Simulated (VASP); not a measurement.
# Quasiparticle energies of GaAs in VASP, part 2 of 3

Aim: the quasiparticle gap of GaAs, and what it costs to get it. The cell is of the zinc-blende type, one of the forms listed for this formula. The start is a cell from a database of measured crystal structures.

VASP 6.6.1, plane waves and PAW; the level of theory is named at each step.

So far, gap on the k-mesh (eV): step 3 (empty bands) 0.506.

**4. G0W0, ENCUTGW 100, bands in the sums 104**

This step: G0W0 on PBE; plane waves and PAW (Ga_d_GW, As_GW) (VASP 6.6.1).

G0W0 keeps orbitals and screening fixed and shifts each of the lowest NBANDSGW levels once.

The input, INCAR:

```
SYSTEM = GaAs
PREC = Accurate
ENCUT = 430
ISMEAR = 0
SIGMA = 0.01
LREAL = .FALSE.
GGA = PE
NBANDS = 104
ALGO = EVGW0
NELMGW = 1
ENCUTGW = 100
NOMEGA = 48
PRECFOCK = Fast
NBANDSGW = 24
LWAVE = .FALSE.
LCHARG = .FALSE.
```

The input, POSCAR:

```
GaAs
1.0
    0.0000000000      2.8268500000      2.8268500000
    2.8268500000      0.0000000000      2.8268500000
    2.8268500000      2.8268500000      0.0000000000
Ga As
1 1
Direct
    0.0000000000      0.0000000000      0.0000000000
    0.2500000000      0.2500000000      0.2500000000
```

The input, KPOINTS:

```
Automatic mesh
0
Gamma
6 6 6
0 0 0
```

The projector-augmented-wave data sets are Ga_d_GW and As_GW (PBE family, release 64).

On the command line:

```
$ mpirun -np 8 vasp_std
```

Output:

```text
[banner, memory and clock lines left out]
running    8 mpi-ranks, on    1 nodes
 distrk:  each k-point on    8 cores,    1 groups
 distr:  one band on    1 cores,    8 groups

 POSCAR found type information on POSCAR GaAs
 POSCAR found :  2 types and       2 ions
 [... a notice as in an earlier step ...]

|                                                                             |
|           W    W    AA    RRRRR   N    N  II  N    N   GGGG   !!!           |
|           W    W   A  A   R    R  NN   N  II  NN   N  G    G  !!!           |
|           W    W  A    A  R    R  N N  N  II  N N  N  G       !!!           |
|           W WW W  AAAAAA  RRRRR   N  N N  II  N  N N  G  GGG   !            |
|           WW  WW  A    A  R   R   N   NN  II  N   NN  G    G                |
|           W    W  A    A  R    R  N    N  II  N    N   GGGG   !!!           |
|                                                                             |
|     The default for ENCUTGWSOFT is different in this version of VASP.       |
|     please manually set ENCUTGWSOFT =100 in the INCAR file.                 |
|                                                                             |

 LDA part: xc-table for (Slater+PW92), standard interpolation
 found WAVECAR, reading the header
 POSCAR, INCAR and KPOINTS ok, starting setup
 FFT: planning ... GRIDC
 FFT: planning ... GRID_SOFT
 FFT: planning ... GRID
 reading WAVECAR
 the WAVECAR file was read successfully
 initial charge from wavefunction
 available memory per node:     98.77 GB, setting MAXMEM to    101144

 The Fermi energy was updated, please check that it is located mid-gap
 values below the HOMO (VB) or above the LUMO (CB) will cause erroneous energies
 E-fermi :   4.1093

 calculate exact exchange contribution
 the WAVEDER file was read successfully
|                                                                             |
|           W    W    AA    RRRRR   N    N  II  N    N   GGGG   !!!           |
|           W    W   A  A   R    R  NN   N  II  NN   N  G    G  !!!           |
|           W    W  A    A  R    R  N N  N  II  N N  N  G       !!!           |
|           W WW W  AAAAAA  RRRRR   N  N N  II  N  N N  G  GGG   !            |
|           WW  WW  A    A  R   R   N   NN  II  N   NN  G    G                |
|           W    W  A    A  R    R  N    N  II  N    N   GGGG   !!!           |
|                                                                             |
|     Automatic setting of frequency mesh for GW failed. Frequency mesh       |
|     properly not suitable for determining QP energies. Consider             |
|     increasing number of kpoints.                                           |
|                                                                             |

energies w=
    0.000    0.000    0.251    0.000    0.501    0.000    0.749    0.000
    0.994    0.000    1.235    0.000    1.473    0.000    1.706    0.000
    1.934    0.000    2.159    0.000    2.379    0.000    2.596    0.000
    2.809    0.000    3.021    0.000    3.230    0.000    3.439    0.000
    3.647    0.000    3.856    0.000    4.067    0.000    4.281    0.000
    4.498    0.000    4.721    0.000    4.950    0.000    5.188    0.000
    5.436    0.000    5.695    0.000    5.969    0.000    6.261    0.000
    6.573    0.000    6.910    0.000    7.276    0.000    7.680    0.000
    8.127    0.000    8.628    0.000    9.197    0.000    9.849    0.000
   10.608    0.000   11.507    0.000   12.589    0.000   13.921    0.000
   15.604    0.000   17.795    0.000   20.768    0.000   25.025    0.000
   31.614    0.000   43.132    0.000   68.281    0.000  165.436    0.000
 responsefunction array rank=     120
 LDA part: xc-table for (Slater+PW92), standard interpolation

 min. memory requirement per mpi rank    200.0 MB, per node   1599.8 MB

 allocating   6 responsefunctions rank=   120
 shmem allocating  48 responsefunctions rank=   120
 response function shared by NCSHMEM nodes    1
 Doing            6  frequencies on each core in blocks of           48
NQ=   1    0.0000    0.0000    0.0000,
|.........|.........|.........|.........|.........|.........|.........|.........
 performed        449000 updates of chi_q(r,r)
[... 19 lines left out ...]
 performed       4699000 updates of chi_q(r,r)
 total number of BLAS operations        410.08 Gflops
NQ=   7    0.5000    0.1667    0.0000,
|.........|.........|.........|.........|.........|.........|.........|.........
 performed       5917000 updates of chi_q(r,r)
 total number of BLAS operations        517.51 Gflops
NQ=   8   -0.3333    0.1667    0.0000,
|.........|.........|.........|.........|.........|.........|.........|.........
 performed       7135000 updates of chi_q(r,r)
 total number of BLAS operations        620.88 Gflops
NQ=   9   -0.1667    0.1667    0.0000,
|.........|.........|.........|.........|.........|.........|.........|.........
 performed       8193000 updates of chi_q(r,r)
 total number of BLAS operations        703.86 Gflops
NQ=  10    0.3333    0.3333    0.0000,
|.........|.........|.........|.........|.........|.........|.........|.........
 performed       8981000 updates of chi_q(r,r)
 total number of BLAS operations        772.10 Gflops
NQ=  11    0.5000    0.3333    0.0000,
|.........|.........|.........|.........|.........|.........|.........|.........
 performed      10199000 updates of chi_q(r,r)
 total number of BLAS operations        873.48 Gflops
NQ=  12   -0.3333    0.3333    0.0000,
|.........|.........|.........|.........|.........|.........|.........|.........
 performed      11257000 updates of chi_q(r,r)
 total number of BLAS operations        959.84 Gflops
NQ=  13    0.5000    0.5000    0.0000,
|.........|.........|.........|.........|.........|.........|.........|.........
 performed      11855000 updates of chi_q(r,r)
 total number of BLAS operations       1015.73 Gflops
NQ=  14    0.5000    0.3333    0.1667,
|.........|.........|.........|.........|.........|.........|.........|.........
 performed      13222000 updates of chi_q(r,r)
 total number of BLAS operations       1127.35 Gflops
NQ=  15   -0.3333    0.3333    0.1667,
|.........|.........|.........|.........|.........|.........|.........|.........
 performed      14509000 updates of chi_q(r,r)
 total number of BLAS operations       1238.79 Gflops
NQ=  16   -0.3333    0.5000    0.1667,
|.........|.........|.........|.........|.........|.........|.........|.........
 performed      15572000 updates of chi_q(r,r)
 total number of BLAS operations       1330.79 Gflops
 resolving degeneracies of screened two electron integrals

 calculate QP shifts <psi_nk| G(iteration)W_0 |psi_nk>: iteration 1
 entering main loop
```

Elapsed: 2.3 min, on 8 MPI ranks of AMD EPYC 7R43, shared host; peak memory 1.8 GiB.

OUTCAR, selected parts (step 4):

```text
The static configuration has the point symmetry T_d .

 Found     16 irreducible k-points:

   k-points           NKPTS =     16   k-points in BZ     NKDIM =    216   number of bands    NBANDS=    104

   NELECT =      18.0000    total number of electrons

 E-fermi :   4.1093

 QP shifts <psi_nk| G(iteration)W_0 |psi_nk>: iteration 1
 for sc-GW calculations column KS-energies equals QP-energies in previous step
 and V_xc(KS)=  KS-energies - (<T + V_ion + V_H > + <T+V_H+V_ion>^1  + <V_x>^1)
 k-point   1 :       0.0000    0.0000    0.0000
  band No.  KS-energies  QP-energies   sigma(KS)   V_xc(KS)     V^pw_x(r,r')   Z            occupation Imag(sigma)
    ...
      6      -8.8725      -9.1926     -11.6465     -11.1370     -18.1143       0.6281       2.0000       0.9590
      7       3.8563       3.4819     -12.3390     -11.8420     -13.3788       0.7533       2.0000       0.0989
      8       3.8563       3.4819     -12.3390     -11.8420     -13.3788       0.7533       2.0000       0.0989
      9       3.8563       3.4819     -12.3390     -11.8420     -13.3788       0.7533       2.0000       0.0989
     10       4.3623       4.8868     -10.8023     -11.4873      -7.5098       0.7657       0.0000      -0.0164
     11       7.5756       7.6778      -9.8742     -10.0096      -5.6704       0.7550       0.0000      -0.0599
     12       7.5756       7.6778      -9.8742     -10.0096      -5.6704       0.7550       0.0000      -0.0599
     13       7.5756       7.6778      -9.8742     -10.0096      -5.6704       0.7550       0.0000      -0.0599
    ...

 k-point   2 :       0.1667    0.0000    0.0000
  band No.  KS-energies  QP-energies   sigma(KS)   V_xc(KS)     V^pw_x(r,r')   Z            occupation Imag(sigma)
    ...
      6      -8.5522      -8.9060     -11.8804     -11.3268     -18.2458       0.6391       2.0000       0.9345
      7       1.1406       0.8036     -11.8240     -11.3648     -13.4851       0.7338       2.0000       0.1315
      8       3.4748       3.0760     -12.1613     -11.6309     -13.2723       0.7518       2.0000       0.1000
      9       3.4748       3.0760     -12.1613     -11.6309     -13.2723       0.7518       2.0000       0.1000
     10       5.4794       5.8076     -10.4363     -10.8666      -6.9154       0.7627       0.0000      -0.0266
     11       8.1227       8.2456     -10.0019     -10.1660      -5.6575       0.7493       0.0000      -0.0704
     12       8.1227       8.2456     -10.0019     -10.1660      -5.6575       0.7493       0.0000      -0.0704
     13       8.5306       8.7071     -10.1333     -10.3694      -5.8201       0.7476       0.0000      -0.0777
    ...

 k-point   3 :       0.3333    0.0000    0.0000
  band No.  KS-energies  QP-energies   sigma(KS)   V_xc(KS)     V^pw_x(r,r')   Z            occupation Imag(sigma)
    ...
      6      -7.7250      -8.1203     -12.3447     -11.7460     -18.4265       0.6603       2.0000       0.8665
      7      -1.5267      -1.9802     -11.4843     -10.8424     -14.5165       0.7064       2.0000       0.2654
      8       2.9279       2.4952     -12.0174     -11.4385     -13.3208       0.7474       2.0000       0.1051
      9       2.9279       2.4952     -12.0174     -11.4385     -13.3208       0.7474       2.0000       0.1051
     10       5.0622       5.3238     -10.0930     -10.4336      -6.5625       0.7680       0.0000      -0.0308
     11       8.5407       8.6289      -9.7743      -9.8923      -5.2961       0.7480       0.0000      -0.0845
     12       8.5407       8.6289      -9.7743      -9.8923      -5.2961       0.7480       0.0000      -0.0845
     13      11.0984      11.2475      -9.6800      -9.8831      -4.4973       0.7343       0.0000      -0.2082
    ...

[... 7 parts as in an earlier step ...]

[... 5 further parts left out ...]
```

This step gave:

```yaml
quasiparticle_gap_on_the_mesh: 1.405 eV
smallest_direct_quasiparticle_gap_on_the_mesh: 1.405 eV
gap_of_the_starting_orbitals_on_the_mesh: 0.5060 eV
```

GW takes the gap from 0.506 to 1.405 eV. Spin-orbit coupling is left out. The value holds for 104 bands, ENCUTGW = 100 eV and this mesh, and isn't shown to be converged in them. VASP warns that the automatic setting of its frequency mesh failed and advises more k points, so the value is in doubt.

**5. Empty bands**

This step: PBE; plane waves and PAW (Ga_d_GW, As_GW) (VASP 6.6.1).

The empty bands are made again, for the run that follows.

The input, INCAR:

```
SYSTEM = GaAs
PREC = Accurate
ENCUT = 430
ISMEAR = 0
SIGMA = 0.01
LREAL = .FALSE.
GGA = PE
NBANDS = 176
ALGO = Exact
NELM = 1
LWAVE = .TRUE.
LCHARG = .FALSE.
LOPTICS = .TRUE.
NEDOS = 1000
CSHIFT = 0.1
```

POSCAR is that of step 4.

KPOINTS is that of step 4.

On the command line:

```
$ mpirun -np 8 vasp_std
```

Output:

```text
[banner, memory and clock lines left out]
running    8 mpi-ranks, on    1 nodes
[...]
[... a notice as in an earlier step ...]

 LDA part: xc-table for (Slater+PW92), standard interpolation
 found WAVECAR, reading the header
  number of bands has changed, file:    15 present:   176
  trying to continue reading WAVECAR, but it might fail
 POSCAR, INCAR and KPOINTS ok, starting setup
[...]
reading WAVECAR
 random initialization beyond band           15
 the WAVECAR file was read successfully
 initial charge from wavefunction
 entering main loop
       N       E                     dE             d eps       ncg     rms          rms(c)
DIA:   1    -0.821581417893E+01   -0.82158E+01    0.00000E+00     0   0.000E+00
   1 F= -.82158142E+01 E0= -.82158142E+01  d E =-.784767-102
 writing wavefunctions
 optical routines
 imaginary and real dielectric function
 recalculating local potential from charge density
 direction            1
 direction            2
 direction            3
```

Run time: 8.6 s. Hardware: 8 MPI ranks; peak memory 1.1 GiB; 64 s of CPU time.

OUTCAR, selected parts (step 5):

```text
  Total        0.9427215      0.9427215      0.9427215      0.0000000     -0.0000000     -0.0000000
  in kB       33.4314892     33.4314892     33.4314892      0.0000000     -0.0000000     -0.0000000
  external PRESSURE =      33.4314892 kB  Pullay stress =       0.0000000 kB

 POSITION                                       TOTAL-FORCE (eV/Angst)
 -----------------------------------------------------------------------------------
      0.00000      0.00000      0.00000         0.000000      0.000000     -0.000000
      1.41342      1.41342      1.41342        -0.000000     -0.000000      0.000000
 -----------------------------------------------------------------------------------
    total drift:                                0.000015      0.000015      0.000015

[... 3 parts as in an earlier step ...]

[... 2 further parts left out ...]
[key lines of the parts left out:]
E-fermi :   4.0065
```

WAVECAR now holds 176 bands for 18 electrons.

**6. G0W0, ENCUTGW 140, bands in the sums 176**

This step: G0W0 on PBE; plane waves and PAW (Ga_d_GW, As_GW) (VASP 6.6.1).

ENCUTGW rises to 140 eV and the bands with it, to about the number of plane waves under that cutoff.

The input, INCAR:

```
SYSTEM = GaAs
PREC = Accurate
ENCUT = 430
ISMEAR = 0
SIGMA = 0.01
LREAL = .FALSE.
GGA = PE
NBANDS = 176
ALGO = EVGW0
NELMGW = 1
ENCUTGW = 140
NOMEGA = 48
PRECFOCK = Fast
NBANDSGW = 24
LWAVE = .FALSE.
LCHARG = .FALSE.
```

POSCAR is that of step 5.

KPOINTS is that of step 5.

On the command line:

```
$ mpirun -np 8 vasp_std
```

Output:

```text
[banner, memory and clock lines left out]
running    8 mpi-ranks, on    1 nodes
[...]
[... a notice as in an earlier step ...]

|                                                                             |
|           W    W    AA    RRRRR   N    N  II  N    N   GGGG   !!!           |
|           W    W   A  A   R    R  NN   N  II  NN   N  G    G  !!!           |
|           W    W  A    A  R    R  N N  N  II  N N  N  G       !!!           |
|           W WW W  AAAAAA  RRRRR   N  N N  II  N  N N  G  GGG   !            |
|           WW  WW  A    A  R   R   N   NN  II  N   NN  G    G                |
|           W    W  A    A  R    R  N    N  II  N    N   GGGG   !!!           |
|                                                                             |
|     The default for ENCUTGWSOFT is different in this version of VASP.       |
|     please manually set ENCUTGWSOFT =140 in the INCAR file.                 |
|                                                                             |

[...]
total number of BLAS operations       3992.00 Gflops
NQ=  12   -0.3333    0.3333    0.0000,
|.........|.........|.........|.........|.........|.........|.........|.........
 performed      19342000 updates of chi_q(r,r)
 total number of BLAS operations       4421.59 Gflops
NQ=  13    0.5000    0.5000    0.0000,
|.........|.........|.........|.........|.........|.........|.........|.........
 performed      20379000 updates of chi_q(r,r)
 total number of BLAS operations       4672.98 Gflops
NQ=  14    0.5000    0.3333    0.1667,
|.........|.........|.........|.........|.........|.........|.........|.........
 performed      22717000 updates of chi_q(r,r)
 total number of BLAS operations       5220.11 Gflops
NQ=  15   -0.3333    0.3333    0.1667,
|.........|.........|.........|.........|.........|.........|.........|.........
 performed      24920000 updates of chi_q(r,r)
 total number of BLAS operations       5741.67 Gflops
NQ=  16   -0.3333    0.5000    0.1667,
|.........|.........|.........|.........|.........|.........|.........|.........
 performed      26743000 updates of chi_q(r,r)
 total number of BLAS operations       6173.26 Gflops
 resolving degeneracies of screened two electron integrals

 calculate QP shifts <psi_nk| G(iteration)W_0 |psi_nk>: iteration 1
 entering main loop
[key lines of the parts left out:]
E-fermi :   4.1093
```

Elapsed: 4.2 min, on 8 MPI ranks; peak memory 2.3 GiB; 33 min of CPU time.

From OUTCAR (step 6):

```text
 QP shifts <psi_nk| G(iteration)W_0 |psi_nk>: iteration 1
 for sc-GW calculations column KS-energies equals QP-energies in previous step
 and V_xc(KS)=  KS-energies - (<T + V_ion + V_H > + <T+V_H+V_ion>^1  + <V_x>^1)
 k-point   1 :       0.0000    0.0000    0.0000
  band No.  KS-energies  QP-energies   sigma(KS)   V_xc(KS)     V^pw_x(r,r')   Z            occupation Imag(sigma)
    ...
      6      -8.8725      -9.2830     -11.7904     -11.1370     -18.1143       0.6282       2.0000       0.7514
      7       3.8563       3.3547     -12.5085     -11.8420     -13.3788       0.7526       2.0000      -0.0706
      8       3.8563       3.3547     -12.5085     -11.8420     -13.3788       0.7526       2.0000      -0.0706
      9       3.8563       3.3547     -12.5085     -11.8420     -13.3788       0.7526       2.0000      -0.0706
     10       4.3623       4.7511     -10.9797     -11.4873      -7.5098       0.7659       0.0000      -0.2041
     11       7.5756       7.5830      -9.9998     -10.0096      -5.6704       0.7545       0.0000      -0.1955
     12       7.5756       7.5830      -9.9998     -10.0096      -5.6704       0.7545       0.0000      -0.1955
     13       7.5756       7.5830      -9.9998     -10.0096      -5.6704       0.7545       0.0000      -0.1955
    ...

[... 1 part as in an earlier step ...]

[... 2 further parts left out ...]
[key lines of the parts left out:]
E-fermi :   4.1093
```

The gap is now 1.396 eV, -8 meV against the GW run before. Spin-orbit coupling is left out. VASP warns that the automatic setting of its frequency mesh failed and advises more k points, so the value is in doubt.

**Rerun on a finer frequency grid**

The log of the run of step 6 holds a warning that should have been acted on:

```text
|     Automatic setting of frequency mesh for GW failed. Frequency mesh       |
|     properly not suitable for determining QP energies. Consider             |
|     increasing number of kpoints.                                           |
```

NOMEGA = 48 has to cover frequencies up to 165 eV, and near 10 eV its points are 0.76 eV apart. Its first step, 0.25 eV, is too large beside a starting gap of 0.51 eV. The warning suggests more k points, but the grid itself can be refined on the same mesh. Unless CSHIFT is set, fewer frequencies also mean a wider broadening of the response, and a wide broadening shifts the quasiparticle levels.

The cure is more frequencies, with the end of the grid's dense part (OMEGAMAX) set by hand. CSHIFT is fixed as well, or the broadening would change with every grid. After a fresh ground state and empty bands, the GW step runs with these changes:

```diff
-NOMEGA = 48
+NOMEGA = 384
+MAXMEM = 1400
+OMEGAMAX = 30
+CSHIFT = 0.2
```

MAXMEM only caps each rank's memory. Started by `mpirun -np 8 vasp_std`, it gives these band edges in OUTCAR:

```text
 k-point   1 :       0.0000    0.0000    0.0000
  band No.  KS-energies  QP-energies   sigma(KS)   V_xc(KS)     V^pw_x(r,r')   Z            occupation Imag(sigma)
    ...
      9       3.8563       3.3879     -12.4651     -11.8420     -13.3788       0.7517       2.0000       0.0142
     10       4.3623       4.7574     -10.9680     -11.4873      -7.5098       0.7609       0.0000      -0.0630
```

All runs of the test:

| run | NOMEGA | OMEGAMAX (eV) | CSHIFT (eV) | spacing near 10 eV (eV) | grid warning | gap (eV) | wall time |
| --- | --- | --- | --- | --- | --- | --- | --- |
| first run | 48 | default | default | 0.76 | yes | 1.396 | 4.2 min |
| the same again | 48 | default | default | 0.76 | yes | 1.396 | 2.7 min |
| test | 192 | 30 | 0.4 | 0.19 | no | 1.409 | 3 min |
| test | 192 | 30 | 0.2 | 0.19 | no | 1.371 | 4.7 min |
| rerun | 384 | 30 | 0.2 | 0.15 | no | 1.369 | 5.6 min |
| test | 384 | 30 | 0.1 | 0.15 | no | 1.354 | 5.3 min |

Doubling the grid from 192 to 384 points moves the gap by 2 meV, and the warning is gone. Halving the broadening from 0.4 to 0.2 eV moves it by 38 meV, and halving it again by 15 meV. That leaves about 0.04 eV of doubt from the frequency integration. The first run was on 8 MPI ranks of AMD EPYC 7R43 (Zen 3), shared host. The new runs used another build of VASP 6.6.1, on 8 MPI ranks of AMD EPYC (Zen 4) in a virtual machine, shared host.

Each of these GW runs was repeated in this way:

| run | first gap (eV) | rerun (eV) | change (eV) | NOMEGA | last doubling (eV) | wall time, on various hosts |
| --- | --- | --- | --- | --- | --- | --- |
| G0W0 on PBE, 104 bands, ENCUTGW 100 eV (step 4) | 1.405 | 1.384 | -0.021 | 48 → 384 | -0.002 | 2.3 min (8 ranks) → 1.8 min (8 ranks) |
| G0W0 on PBE, 176 bands, ENCUTGW 140 eV (step 6) | 1.396 | 1.369 | -0.027 | 48 → 384 | -0.002 | 4.2 min (8 ranks) → 5.6 min (8 ranks) |

The largest change is 0.027 eV, so the coarse grid happened to matter little for the gaps themselves, which only the reruns could show. Differences between these gaps change by up to 0.006 eV. Convergence in the bands, the response cutoff and the k mesh is a separate matter, which this test doesn't settle.

(Continued in part 3 of 3.)

[Lines on the potential files, build, host, timing and source positions are cut from VASP's logs without a mark.]

[Logs are printed without paths, hosts, clocks, repeated set-up lines and the standing remarks that a program may print on its own settings, such as how far it seeks lower states.]

[Hosts, paths, dates, database ids (printed as entryN), source tags and the programs' standing remarks are cut or masked in the printed files.]

[Pressures printed for these runs are not shown converged in the cutoff: they can be off by several GPa and have the wrong sign.]

[In band tables of VASP the shares of atoms and orbitals are scaled to a sum of 1 inside the atoms' spheres.]
